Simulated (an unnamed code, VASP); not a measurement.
## Si2GeP3: VASP beside the unnamed code

```xyz
6
Lattice="3.2075 0.0000 0.0000 0.0000 3.2075 0.0000 0.0000 0.0000 9.1091" Properties=species:S:1:pos:R:3 pbc="T T T"
Si    1.6037    1.6037    2.9353
Si    1.6037    1.6037    6.1739
Ge    1.6037    1.6037    0.0000
P     0.0000    0.0000    7.2317
P     0.0000    0.0000    1.8775
P     0.0000    0.0000    4.5546
```

Change from the starting cell: species swapped into the Li3Tl2Cd type (P4/mmm, No. 123).

Alike in both runs: task relaxation of cell and atoms; functional PBE; k mesh 12 × 12 × 4; occupations gaussian, width 0.1 eV; no spin polarisation.

```csv
,VASP,unnamed code
version,VASP 6.6.1,unnamed code
potentials or method,"VASP PAW PBE potentials, release 64 (Si, Ge_d, P), cutoff 600 eV","scalar-relativistic, plane waves, PAW"
valence electrons in the cell,37,37
```

```tsv
	VASP	unnamed code	unnamed code less VASP
gap on the k mesh at the Fermi level, each at its own relaxed structure (eV)	none	none	-
relaxed volume (Å³/atom)	15.56	15.57	+0.009
relaxed cell length with the largest relative difference (Å)	3.183	3.184	+0.0011
```

A gap of «none» marks a metal or a gap that the smearing closes.

Noted on VASP's run: too few bands were computed for a metal, which may touch its energy and stress.

Cost of the runs:

- unnamed code: 137 s of wall time on 1 thread of an Intel Xeon at 2.5 GHz (Skylake/Cascade Lake), started by `dft run input.yaml --threads 1 --pin off --max-ram 2560MiB --backend cpu --events-out ev --progress --plain --runs-dir out`.

Each time is that of a single run on a host shared with other jobs, which can slow it. The unnamed code's time covers its whole relaxation, of 6 steps. The unnamed code was a development build.

Follow-up:

The output of the VASP run above holds a warning:

```
Your highest band is occupied at some k-points! Unless you are
performing a calculation for an insulator or semiconductor, without
unoccupied bands, you have included TOO FEW BANDS!! Please increase
the parameter NBANDS in file INCAR to ensure that the highest band
is unoccupied at all k-points. It is always recommended to include
a few unoccupied bands to accelerate the convergence of
molecular-dynamics runs (even for insulators or semiconductors),
since the presence of unoccupied bands improves wavefunction
prediction and helps to suppress 'band-crossings'.
```

With 22 bands the highest one wasn't always empty. A run without an empty band can't tell whether further states should be occupied, and if they should, its results are off.

The run was repeated with this line in the INCAR, all else as before:

```
NBANDS = 31
```

The warning no longer appears.

|  | first run | second run |
| --- | --- | --- |
| relaxed volume per atom (Å³) | 15.56 | 15.57 |
| relaxed length of the first cell vector (Å) | 3.183 | 3.183 |

Here the values hardly move, which could only be known by checking.

Both runs used VASP 6.6.1, the later one in a build with local bug fixes.
